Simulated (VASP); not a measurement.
# A VASP study of Rhodium (PBE): structure first, properties next, part 3 of 4

Aim: relax Rhodium, then compute properties on the relaxed cell. The start is a cell from a database of measured crystal structures.

VASP 6.6.1; PBE; plane waves and PAW (Rh_pv).

Still holding for the runs below: This run has no spin polarisation. Its electron count is odd, so without a moment it is a metal by construction.

So far. Step 4 (Density, ELF and potential (PBE)): In this run the pressure is 0.19 GPa, small enough to go on. Step 5 (Bands along the symmetry lines (PBE)): There is no gap at this level.

**6. Density of states (PBE)**

Here the states are counted by energy and projected on the atoms. The mesh is finer than in the run before.

The input, INCAR:

```
SYSTEM = Rh
PREC = Accurate
ENCUT = 400
EDIFF = 1E-06
NELM = 100
ISMEAR = -5
SIGMA = 0.2
LREAL = .FALSE.
ALGO = Normal
GGA = PE
NBANDS = 18
LASPH = .TRUE.
LORBIT = 11
LWAVE = .FALSE.
LCHARG = .FALSE.
KPAR = 2
NEDOS = 2001
```

The input, POSCAR:

```
Rh
1.0
    0.0000000000      1.9110526060      1.9110526060
    1.9110526060      0.0000000000      1.9110526060
    1.9110526060      1.9110526060      0.0000000000
Rh
1
Direct
    0.0000000000      0.0000000000      0.0000000000
```

The input, KPOINTS:

```
Automatic mesh
0
Gamma
18 18 18
0 0 0
```

PAW data sets: Rh_pv (PBE family, release 64).

Started as:

```bash
> mpirun -np 2 vasp_std
```

Output:

```text
[... set-up lines as in an earlier step ...]
 entering main loop
       N       E                     dE             d eps       ncg     rms          rms(c)
DAV:   1     0.111781448125E+03    0.11178E+03   -0.67524E+03  7156   0.734E+02
DAV:   2    -0.569267363067E+01   -0.11747E+03   -0.11179E+03  7614   0.259E+02
DAV:   3    -0.775190571888E+01   -0.20592E+01   -0.20474E+01  7894   0.368E+01
[... 5 lines left out ...]
DAV:   9    -0.725510844206E+01    0.15531E-03   -0.85841E-05  7592   0.104E-01    0.110E-02
DAV:  10    -0.725510964064E+01   -0.11986E-05   -0.25119E-06  7740   0.153E-02    0.362E-03
DAV:  11    -0.725510890771E+01    0.73293E-06   -0.35013E-07  4122   0.606E-03
   1 F= -.72551089E+01 E0= -.72551089E+01  d E =0.000000E+00
 -----------------------------------------------------------------------------
|                                                                             |
|           W    W    AA    RRRRR   N    N  II  N    N   GGGG   !!!           |
|           W    W   A  A   R    R  NN   N  II  NN   N  G    G  !!!           |
|           W    W  A    A  R    R  N N  N  II  N N  N  G       !!!           |
|           W WW W  AAAAAA  RRRRR   N  N N  II  N  N N  G  GGG   !            |
|           WW  WW  A    A  R   R   N   NN  II  N   NN  G    G                |
|           W    W  A    A  R    R  N    N  II  N    N   GGGG   !!!           |
|                                                                             |
|     Tetrahedron method does not include variations of the Fermi             |
|     occupations, so forces and stress will be inaccurate. We suggest        |
|     using a different smearing scheme ISMEAR = 1 or 2 for metals in         |
|     relaxations.                                                            |
|                                                                             |
 -----------------------------------------------------------------------------
```

Elapsed: 12 s, on 2 MPI ranks of Intel Xeon Platinum 8259CL at 2.50GHz (Skylake/Cascade Lake), shared host; peak memory 0.26 GiB.

Parts of OUTCAR (step 6):

```text
   k-points           NKPTS =    195   k-points in BZ     NKDIM =    195   number of bands    NBANDS=     18

   NELECT =      15.0000    total number of electrons

 E-fermi :  11.6175
[... 13 lines left out ...]
     14      33.0094      0.00000
    ...

  Total        0.0229266      0.0229266      0.0229266     -0.0000000      0.0000000      0.0000000
  in kB        2.6314957      2.6314957      2.6314957     -0.0000000      0.0000000      0.0000000
  external PRESSURE =       2.6314957 kB  Pullay stress =       0.0000000 kB

 POSITION                                       TOTAL-FORCE (eV/Angst)
 -----------------------------------------------------------------------------------
      0.00000      0.00000      0.00000        -0.000000      0.000000     -0.000000
 -----------------------------------------------------------------------------------
    total drift:                                0.000000      0.000000     -0.000000

  FREE ENERGIE OF THE ION-ELECTRON SYSTEM (eV)
  ---------------------------------------------------
  free  energy   TOTEN  =        -7.2551089077 eV

  energy  without entropy=       -7.2551089077  energy(sigma->0) =       -7.25510891

[... 6 parts as in an earlier step ...]

[... 10 further parts left out ...]
```

With tetrahedra the forces and stress of a metal are not exact derivatives of the energy.

This step gave:

- SCF cycles: 11
- irreducible k-points: 195
- free energy (TOTEN): -7.255 eV
- Fermi energy: 11.62 eV
- pressure: 0.2631 GPa
- DOS at the Fermi level: 1.368 states/eV/cell

The density of states has structure finer than the step of the table below, so its rows give means over 1 eV, whole bins alone (the curve runs from -12.0 to 7.88 eV). Peaks (eV: height): total -5.2: 2.31, -2.6: 2.89, -2.1: 1.68, 0.4: 2.35; Rh d -5.2: 1.60, -2.6: 2.45, -1.1: 1.47, 0.4: 2.25; Rh p -4.0: 0.0736, -2.7: 0.112, -2.1: 0.0897, 5.3: 0.0685; Rh s -5.3: 0.226, -2.7: 0.0526.

States under -12.0 eV and over 7.9 eV are left out. Table of density of states by energy, zero at the Fermi level; means over each step; values in states/eV/cell:

| energy (eV) | total | Rh d | Rh p | Rh s |
| --- | --- | --- | --- | --- |
| -9 | 0 | 0 | 0 | 0 |
| -8 | 0.00742 | 0 | 7.9e-5 | 0.00441 |
| -7 | 0.0702 | 0.00161 | 0.00260 | 0.0387 |
| -6 | 0.572 | 0.309 | 0.0158 | 0.114 |
| -5 | 1.75 | 1.24 | 0.0546 | 0.138 |
| -4 | 1.26 | 0.994 | 0.0542 | 0.0220 |
| -3 | 1.90 | 1.55 | 0.0811 | 0.0370 |
| -2 | 1.37 | 1.14 | 0.0623 | 0.0225 |
| -1 | 1.44 | 1.27 | 0.0421 | 0.0157 |
| 0 | 1.53 | 1.43 | 0.0234 | 0.0115 |
| 1 | 0.717 | 0.639 | 0.0239 | 0.0164 |
| 2 | 0.238 | 0.138 | 0.0382 | 0.0206 |
| 3 | 0.246 | 0.119 | 0.0533 | 0.0225 |
| 4 | 0.247 | 0.103 | 0.0655 | 0.0218 |
| 5 | 0.227 | 0.0849 | 0.0678 | 0.0194 |
| 6 | 0.194 | 0.0657 | 0.0639 | 0.0159 |
| 7 | 0.149 | 0.0455 | 0.0534 | 0.0120 |

The finer mesh and the other smearing move the Fermi level by -0.02 eV from the 12×12×12 run, a small shift, which tests the Fermi level alone. Of the states within 0.3 eV of the Fermi level, the largest shares in the PAW spheres are Rh d 93 %. The rest lies in smaller channels or between the spheres.

**7. Volume scan with PBE, volume scale 0.94**

An equation of state needs energies on both sides of the minimum, all on one mesh and cutoff.

The input, INCAR:

```
SYSTEM = Rh
PREC = Accurate
ENCUT = 400
EDIFF = 1E-06
NELM = 100
ISMEAR = 1
SIGMA = 0.2
LREAL = .FALSE.
ALGO = Normal
GGA = PE
NBANDS = 13
LASPH = .TRUE.
LORBIT = 11
LWAVE = .FALSE.
LCHARG = .FALSE.
KPAR = 2
ISIF = 2
```

The input, POSCAR:

```
Rh
1.0
    0.0000000000      1.8720405859      1.8720405859
    1.8720405859      0.0000000000      1.8720405859
    1.8720405859      1.8720405859      0.0000000000
Rh
1
Direct
    0.0000000000      0.0000000000      0.0000000000
```

The input, KPOINTS:

```
Automatic mesh
0
Gamma
12 12 12
0 0 0
```

Started as:

```bash
> mpirun -np 2 vasp_std
```

Output:

```text
[... set-up lines as in an earlier step ...]
 entering main loop
       N       E                     dE             d eps       ncg     rms          rms(c)
DAV:   1     0.990543853040E+02    0.99054E+02   -0.77266E+03  1890   0.102E+03
DAV:   2    -0.642603021847E+01   -0.10548E+03   -0.10098E+03  2002   0.315E+02
DAV:   3    -0.769423725736E+01   -0.12682E+01   -0.12666E+01  2227   0.385E+01
[... 4 lines left out ...]
DAV:   8    -0.720272153167E+01    0.38466E-02   -0.68064E-03  2037   0.116E+00    0.146E-01
DAV:   9    -0.720252048677E+01    0.20104E-03   -0.33839E-04  2232   0.266E-01    0.143E-02
DAV:  10    -0.720252064966E+01   -0.16288E-06   -0.94776E-06  2185   0.426E-02
   1 F= -.72025206E+01 E0= -.72036629E+01  d E =0.342677E-02
```

Elapsed: 4.2 s, on 2 MPI ranks; peak memory 0.22 GiB; 7.5 s of CPU time.

From OUTCAR (step 7):

```text
   ENCUT  =  400.0 eV  29.40 Ry    5.42 a.u.   4.32  4.32  4.32*2*pi/ulx,y,z

   NELECT =      15.0000    total number of electrons

 E-fermi :  12.8021

 k-point     1 :       0.0000    0.0000    0.0000
  band No.  band energies     occupation
    ...
      5       9.4601      2.00000
      6       9.4601      2.00000
      7       9.4601      2.00000
      8      11.7033      2.00000
      9      11.7033      2.00000
     10      28.7372      0.00000
     11      33.2075      0.00000
     12      34.4657      0.00000
     13      34.4657      0.00000

  Total        1.5846066      1.5846066      1.5846066      0.0000000     -0.0000000      0.0000000
  in kB      193.4889916    193.4889916    193.4889916      0.0000000     -0.0000000      0.0000000
  external PRESSURE =     193.4889916 kB  Pullay stress =       0.0000000 kB

 POSITION                                       TOTAL-FORCE (eV/Angst)
 -----------------------------------------------------------------------------------
      0.00000      0.00000      0.00000        -0.000000      0.000000      0.000000
 -----------------------------------------------------------------------------------
    total drift:                               -0.000000     -0.000000      0.000000

  FREE ENERGIE OF THE ION-ELECTRON SYSTEM (eV)
  ---------------------------------------------------
  free  energy   TOTEN  =        -7.2025206497 eV

  energy  without entropy=       -7.2059474187  energy(sigma->0) =       -7.20366291

[... 5 parts as in an earlier step ...]

[... 11 further parts left out ...]
```

The scan keeps the cell's shape and the fractional positions fixed.

This step gave:

```
SCF cycles              : 10
bands                   : 13
irreducible k-points    : 72
free energy (TOTEN)     : -7.203 eV
energy at zero smearing : -7.204 eV
Fermi energy            : 12.80 eV
pressure                : 19.35 GPa
```

The pressure here is 19.35 GPa.

**8. Volume scan with PBE, volume scale 0.96**

INCAR is that of step 7.

The input, POSCAR:

```
Rh
1.0
    0.0000000000      1.8852244046      1.8852244046
    1.8852244046      0.0000000000      1.8852244046
    1.8852244046      1.8852244046      0.0000000000
Rh
1
Direct
    0.0000000000      0.0000000000      0.0000000000
```

KPOINTS is that of step 7.

Started as:

```bash
> mpirun -np 2 vasp_std
```

Output:

```text
[... set-up lines as in an earlier step ...]
 entering main loop
       N       E                     dE             d eps       ncg     rms          rms(c)
DAV:   1     0.102100566057E+03    0.10210E+03   -0.78063E+03  1890   0.102E+03
DAV:   2    -0.645681716772E+01   -0.10856E+03   -0.10369E+03  1992   0.319E+02
DAV:   3    -0.772924998348E+01   -0.12724E+01   -0.12712E+01  2247   0.389E+01
[... 4 lines left out ...]
DAV:   8    -0.723245519331E+01    0.37202E-02   -0.61048E-03  2092   0.108E+00    0.120E-01
DAV:   9    -0.723230796768E+01    0.14723E-03   -0.24870E-04  2267   0.227E-01    0.136E-02
DAV:  10    -0.723230884990E+01   -0.88222E-06   -0.80742E-06  2210   0.384E-02
   1 F= -.72323088E+01 E0= -.72335264E+01  d E =0.365279E-02
```

Wall time 4.2 s (2 MPI ranks); peak memory 0.22 GiB.

OUTCAR, selected parts (step 8):

```text
   ENCUT  =  400.0 eV  29.40 Ry    5.42 a.u.   4.35  4.35  4.35*2*pi/ulx,y,z

   NELECT =      15.0000    total number of electrons

 E-fermi :  12.3967

 k-point     1 :       0.0000    0.0000    0.0000
  band No.  band energies     occupation
    ...
      5       9.1647      2.00000
      6       9.1647      2.00000
      7       9.1647      2.00000
      8      11.3345      2.00000
      9      11.3345      2.00000
     10      28.3591      0.00000
     11      32.8926      0.00000
     12      33.9655      0.00000
     13      33.9655      0.00000

  Total        1.0138496      1.0138496      1.0138496      0.0000000      0.0000000     -0.0000000
  in kB      121.2173985    121.2173985    121.2173985      0.0000000      0.0000000     -0.0000000
  external PRESSURE =     121.2173985 kB  Pullay stress =       0.0000000 kB

 POSITION                                       TOTAL-FORCE (eV/Angst)
 -----------------------------------------------------------------------------------
      0.00000      0.00000      0.00000         0.000000      0.000000      0.000000
 -----------------------------------------------------------------------------------
    total drift:                                0.000000     -0.000000     -0.000000

  FREE ENERGIE OF THE ION-ELECTRON SYSTEM (eV)
  ---------------------------------------------------
  free  energy   TOTEN  =        -7.2323088499 eV

  energy  without entropy=       -7.2359616433  energy(sigma->0) =       -7.23352645

[... 5 parts as in an earlier step ...]

[... 11 further parts left out ...]
```

Numbers from this step:

```yaml
free_energy_toten: -7.232 eV
energy_at_zero_smearing: -7.234 eV
fermi_energy: 12.40 eV
pressure: 12.12 GPa
```

The pressure falls from 19.35 to 12.12 GPa.

The run ends at a pressure of 12.12 GPa.

**9. Volume scan with PBE, volume scale 0.98**

INCAR is that of step 8.

The input, POSCAR:

```
Rh
1.0
    0.0000000000      1.8982263631      1.8982263631
    1.8982263631      0.0000000000      1.8982263631
    1.8982263631      1.8982263631      0.0000000000
Rh
1
Direct
    0.0000000000      0.0000000000      0.0000000000
```

KPOINTS is that of step 8.

Started as:

```bash
> mpirun -np 2 vasp_std
```

Output:

```text
[... set-up lines as in an earlier step ...]
 entering main loop
       N       E                     dE             d eps       ncg     rms          rms(c)
DAV:   1     0.102479018825E+03    0.10248E+03   -0.79487E+03  1885   0.103E+03
DAV:   2    -0.650401027183E+01   -0.10898E+03   -0.10379E+03  1992   0.318E+02
DAV:   3    -0.775200260414E+01   -0.12480E+01   -0.12467E+01  2242   0.386E+01
DAV:   4    -0.775751626676E+01   -0.55137E-02   -0.55131E-02  2187   0.263E+00
[...]
DAV:   8    -0.725036644994E+01    0.35866E-02   -0.58795E-03  2067   0.105E+00    0.105E-01
DAV:   9    -0.725022920632E+01    0.13724E-03   -0.24405E-04  2217   0.223E-01    0.136E-02
DAV:  10    -0.725023014252E+01   -0.93619E-06   -0.89746E-06  2230   0.410E-02
   1 F= -.72502301E+01 E0= -.72515232E+01  d E =0.387925E-02
```

Elapsed: 4.2 s, on 2 MPI ranks; peak memory 0.23 GiB.

OUTCAR, selected parts (step 9):

```text
  Total        0.4907982      0.4907982      0.4907982     -0.0000000      0.0000000      0.0000000
  in kB       57.4830111     57.4830111     57.4830111     -0.0000000      0.0000000      0.0000000
  external PRESSURE =      57.4830111 kB  Pullay stress =       0.0000000 kB

  FREE ENERGIE OF THE ION-ELECTRON SYSTEM (eV)
  ---------------------------------------------------
  free  energy   TOTEN  =        -7.2502301425 eV

  energy  without entropy=       -7.2541093923  energy(sigma->0) =       -7.25152323

[... 2 parts as in an earlier step ...]

[... 2 further parts left out ...]
[key lines of the parts left out:]
E-fermi :  12.0080
```

The pressure falls from 12.12 to 5.75 GPa.

The run ends at a pressure of 5.75 GPa.

**10. Volume scan with PBE, volume scale 1**

INCAR is that of step 9.

The input, POSCAR:

```
Rh
1.0
    0.0000000000      1.9110526060      1.9110526060
    1.9110526060      0.0000000000      1.9110526060
    1.9110526060      1.9110526060      0.0000000000
Rh
1
Direct
    0.0000000000      0.0000000000      0.0000000000
```

KPOINTS is that of step 9.

Started as:

```bash
> mpirun -np 2 vasp_std
```

Output:

```text
[... set-up lines as in an earlier step ...]
 entering main loop
       N       E                     dE             d eps       ncg     rms          rms(c)
[... 12 cycles as in an earlier step ...]
   1 F= -.72576823E+01 E0= -.72590472E+01  d E =0.409465E-02
```

Run time: 5 s. Hardware: 2 MPI ranks; peak memory 0.22 GiB; 8.9 s of CPU time.

OUTCAR, selected parts (step 10):

```text
[... 6 parts as in an earlier step ...]

[... 1 further part left out ...]
[key lines of the parts left out:]
E-fermi :  11.6361
```

The pressure falls from 5.75 to 0.07 GPa.

The run ends at a pressure of 0.07 GPa.

**11. Volume scan with PBE, volume scale 1.02**

INCAR is that of step 10.

The input, POSCAR:

```
Rh
1.0
    0.0000000000      1.9237089524      1.9237089524
    1.9237089524      0.0000000000      1.9237089524
    1.9237089524      1.9237089524      0.0000000000
Rh
1
Direct
    0.0000000000      0.0000000000      0.0000000000
```

KPOINTS is that of step 10.

Started as:

```bash
> mpirun -np 2 vasp_std
```

Output:

```text
[... set-up lines as in an earlier step ...]
 entering main loop
       N       E                     dE             d eps       ncg     rms          rms(c)
DAV:   1     0.989533360612E+02    0.98953E+02   -0.77790E+03  1890   0.102E+03
DAV:   2    -0.654784735278E+01   -0.10550E+03   -0.10140E+03  2017   0.313E+02
DAV:   3    -0.776352437353E+01   -0.12157E+01   -0.12138E+01  2252   0.381E+01
DAV:   4    -0.776935092165E+01   -0.58265E-02   -0.58262E-02  2132   0.269E+00
[...]
DAV:  10    -0.725581539565E+01    0.17195E-05   -0.18904E-05  2197   0.572E-02    0.918E-03
DAV:  11    -0.725581362628E+01    0.17694E-05   -0.58356E-07  1575   0.821E-03    0.291E-04
DAV:  12    -0.725581360226E+01    0.24021E-07   -0.26134E-08  1471   0.201E-03
   1 F= -.72558136E+01 E0= -.72572400E+01  d E =0.427922E-02
```

Wall time 4.8 s (2 MPI ranks); peak memory 0.22 GiB; 8.7 s of CPU time.

OUTCAR, selected parts (step 11):

```text
  Total       -0.4353051     -0.4353051     -0.4353051      0.0000000      0.0000000      0.0000000
  in kB      -48.9842233    -48.9842233    -48.9842233      0.0000000      0.0000000      0.0000000
  external PRESSURE =     -48.9842233 kB  Pullay stress =       0.0000000 kB

  FREE ENERGIE OF THE ION-ELECTRON SYSTEM (eV)
  ---------------------------------------------------
  free  energy   TOTEN  =        -7.2558136023 eV

  energy  without entropy=       -7.2600928241  energy(sigma->0) =       -7.25724001

[... 2 parts as in an earlier step ...]

[... 2 further parts left out ...]
[key lines of the parts left out:]
E-fermi :  11.2787
```

The pressure falls from 0.07 to -4.90 GPa, so it vanishes between these two volumes.

**12. Volume scan with PBE, volume scale 1.04**

INCAR is that of step 11.

The input, POSCAR:

```
Rh
1.0
    0.0000000000      1.9362009190      1.9362009190
    1.9362009190      0.0000000000      1.9362009190
    1.9362009190      1.9362009190      0.0000000000
Rh
1
Direct
    0.0000000000      0.0000000000      0.0000000000
```

KPOINTS is that of step 11.

Started as:

```bash
> mpirun -np 2 vasp_std
```

Output:

```text
[... set-up lines as in an earlier step ...]
 entering main loop
       N       E                     dE             d eps       ncg     rms          rms(c)
DAV:   1     0.101892704241E+03    0.10189E+03   -0.78769E+03  1877   0.101E+03
DAV:   2    -0.644808335109E+01   -0.10834E+03   -0.10361E+03  2002   0.315E+02
DAV:   3    -0.775462103394E+01   -0.13065E+01   -0.13051E+01  2222   0.387E+01
DAV:   4    -0.776124124418E+01   -0.66202E-02   -0.66194E-02  2127   0.286E+00
[...]
DAV:  10    -0.724591292759E+01   -0.82510E-06   -0.14653E-05  2192   0.503E-02    0.745E-03
DAV:  11    -0.724591159173E+01    0.13359E-05   -0.11207E-06  1603   0.141E-02    0.383E-04
DAV:  12    -0.724591156766E+01    0.24076E-07   -0.38294E-08  1466   0.259E-03
   1 F= -.72459116E+01 E0= -.72473877E+01  d E =0.442845E-02
```

Elapsed: 4.8 s, on 2 MPI ranks; peak memory 0.22 GiB.

Parts of OUTCAR (step 12):

```text
  Total       -0.8393162     -0.8393162     -0.8393162     -0.0000000     -0.0000000      0.0000000
  in kB      -92.6307013    -92.6307013    -92.6307013     -0.0000000     -0.0000000      0.0000000
  external PRESSURE =     -92.6307013 kB  Pullay stress =       0.0000000 kB

 POSITION                                       TOTAL-FORCE (eV/Angst)
 -----------------------------------------------------------------------------------
      0.00000      0.00000      0.00000         0.000000     -0.000000      0.000000
 -----------------------------------------------------------------------------------
    total drift:                                0.000000      0.000000      0.000000

  FREE ENERGIE OF THE ION-ELECTRON SYSTEM (eV)
  ---------------------------------------------------
  free  energy   TOTEN  =        -7.2459115677 eV

  energy  without entropy=       -7.2503400135  energy(sigma->0) =       -7.24738772

[... 1 part as in an earlier step ...]

[... 2 further parts left out ...]
[key lines of the parts left out:]
E-fermi :  10.9357
```

The pressure falls from -4.90 to -9.26 GPa.

The run ends at a pressure of -9.26 GPa.

**A fault in the set-up: too low a cutoff for the pressure**

This study has ENCUT = 400 eV for its scan of the volume. The stress converges more slowly with the cutoff than energy differences do. VASP takes it at a fixed set of plane waves, and what an incomplete set leaves out, the Pulay stress, makes the pressure too low and a relaxed cell too small. VASP doesn't warn of that. The scan shows it: its pressures should equal -dE/dV of its own energies, but lie 1.4 GPa below on average.

The scan's 7 single points are repeated at higher cutoffs. Changes from the first run's INCAR to the rerun's:

```diff
-ENCUT = 400
+ENCUT = 680
```

Started by `mpirun -np 2 vasp_std`, the last run ends with:

```text
DAV:  10    -0.723016620042E+01   -0.91626E-06   -0.14048E-05  2207   0.503E-02    0.727E-03
DAV:  11    -0.723016474943E+01    0.14510E-05   -0.82487E-07  1611   0.117E-02    0.433E-04
DAV:  12    -0.723016473367E+01    0.15760E-07   -0.32518E-08  1491   0.254E-03
   1 F= -.72301647E+01 E0= -.72316723E+01  d E =0.452278E-02
```

The runs side by side (E is the free energy, in a Birch-Murnaghan fit):

| run | ENCUT (eV) | pressure less -dE/dV (GPa) | volume at zero pressure (Å³/atom) | volume at the energy's minimum (Å³/atom) | wall time |
| --- | --- | --- | --- | --- | --- |
| first runs | 400 | -1.39 | 13.963 | 14.040 | 32 s on 2 ranks, 7 runs |
| the same again | 400 | -1.39 | 13.963 | 14.040 | 32 s on 2 ranks, 7 runs |
| test | 520 | -0.11 | 14.030 | 14.036 | 22 s on 2 ranks, 7 runs |
| rerun | 680 | -0.08 | 14.031 | 14.035 | 43 s on 2 ranks, 7 runs |

The last two rows agree within 0.002 Å³/atom and 0.04 GPa, so the tabulated values have converged to about that. The first runs were on 2 MPI ranks of Intel Xeon Platinum 8259CL at 2.50GHz (Skylake/Cascade Lake), shared host. The later ones used another build of VASP 6.6.1, on AMD EPYC (Zen 3 and Zen 4) in virtual machines on shared hosts, so their times compare only roughly.

At the higher cutoff the two pressures agree within 0.08 GPa on average. The volume at zero pressure goes from 13.963 to 14.031 Å³/atom, while the volume at the energy's minimum goes from 14.040 to 14.035 Å³/atom. So pressures above at the first cutoff are too low by about 1.3 GPa, and a cell relaxed on them is too small by about 0.5 % in volume. The properties computed on that cell weren't redone in this section.

[end of part 3 of 4]

[Lines on the potential files, build, host, timing and source positions are cut from VASP's logs without a mark.]

[Logs are printed without paths, hosts, clocks, repeated set-up lines and the standing remarks that a program may print on its own settings, such as how far it seeks lower states.]

[Hosts, paths, dates, database ids (printed as entryN), source tags and the programs' standing remarks are cut or masked in the printed files.]
